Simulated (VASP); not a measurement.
ZrH:

```xyz
8
Lattice="4.5040 -4.5387 0.0656 2.3046 2.3212 0.0185 0.0564 -0.0155 4.9780" Properties=species:S:1:pos:R:3 pbc="T T T"
Zr    1.1482   -1.0842    4.9629
Zr    5.5872   -1.0281    0.2924
Zr    5.6099   -3.3964    2.5722
Zr    3.4352   -1.1307    2.4456
H     2.2833    2.0397    1.4162
H     2.3890   -2.1896    1.6251
H     4.4569   -4.4608    3.7070
H     2.3064   -2.0712    3.8531
```

The cell was built by a generator and needn't be a form met in nature.

- Program: VASP 6.6.1
- Task: relaxation of cell and atoms
- Functional: PBE
- Potentials or basis: VASP PAW PBE potentials, release 64 (Zr_sv, H)
- Cutoff: 520 eV
- k mesh: 4 × 7 × 5
- Occupations: gaussian, width 0.15 eV
- Spin: no spin polarisation

At the start: pressure 4.6 GPa; volume 13.01 Å³/atom.

**Question.** Where does the relaxation end?

**Answer.** Over 22 steps the energy falls by 149.2 meV/atom and the volume is 13.14 Å³/atom (+1.0 %); space group P4_2/mmc (No. 131, to 0.05 Å).

The path:
```csv
step,energy change (eV),largest force (eV/Å),pressure (GPa),volume (Å³)
1,0.0000,3.6421,4.55,104.10
2,-0.8082,0.9508,-4.06,109.72
3,-0.8109,0.9692,-4.50,110.18
4,-1.0352,0.5775,-0.02,105.16
5,-1.0454,0.5518,1.39,103.89
6,-1.1084,0.3246,0.42,104.65
7,-1.1300,0.3645,-0.51,105.50
8,-1.1618,0.2955,-0.04,105.06
9,-1.1713,0.2546,0.44,104.63
10,-1.1833,0.1024,-0.31,105.29
11,-1.1835,0.1126,-0.39,105.38
12,-1.1861,0.0754,0.30,104.74
13,-1.1861,0.0761,0.33,104.75
14,-1.1880,0.0512,0.02,105.00
15,-1.1881,0.0733,-0.08,105.13
16,-1.1896,0.0452,-0.09,105.11
17,-1.1902,0.0541,-0.06,105.10
18,-1.1915,0.0451,0.14,104.92
19,-1.1915,0.0533,0.19,104.87
20,-1.1923,0.0416,-0.20,105.21
21,-1.1924,0.0406,-0.12,105.24
22,-1.1932,0.0290,-0.10,105.12
```

Final structure:
```
Zr H
1.0
     4.59410   -4.58495    0.00391
     2.30112    2.29399    0.00094
     0.00265    0.00297    4.98433
Zr H
4 4
Direct
  0.24437 0.99955 0.01587
  0.74457 0.00065 0.01504
  0.99451 0.49370 0.51510
  0.49428 0.50638 0.51560
  0.99369 0.99460 0.26580
  0.49491 0.00603 0.26582
  0.99479 0.99430 0.76497
  0.49444 0.00557 0.76522
```

The PBE cell relaxation behind this (8 atoms in its input) took 7.4 min of wall time on 2 MPI ranks of Intel Xeon 6975P-C (Granite Rapids). The command was `mpirun -np 2 vasp_std > vasp.out`. The host was shared with other jobs, which can slow a run.

Checking the settings:

There is a warning in the output of the VASP run above:

```
You have a (more or less) 'small supercell' and for smaller cells
it is recommended to use the reciprocal-space projection scheme!
The real-space optimization is not efficient for small cells and it
is also less accurate ...
Therefore, set LREAL=.FALSE. in the INCAR file.
```

LREAL = Auto evaluates the projectors on a real-space grid. That approximation is meant to save time in large cells, and LREAL = .FALSE. avoids its error.

So the calculation was run again with this line in the INCAR, and nothing else changed:

```
LREAL = .FALSE.
```

The warning no longer appears.

|  | first run | second run |
| --- | --- | --- |
| relaxed volume per atom (Å³) | 13.14 | 13.13 |
| relaxed length of the third cell vector (Å) | 4.984 | 4.981 |

Here the values hardly move, which could only be known by checking.

Both runs used VASP 6.6.1, the later one in a build with local bug fixes. The second took 19 min on one core of an Intel Xeon 6975P-C, on a shared host.
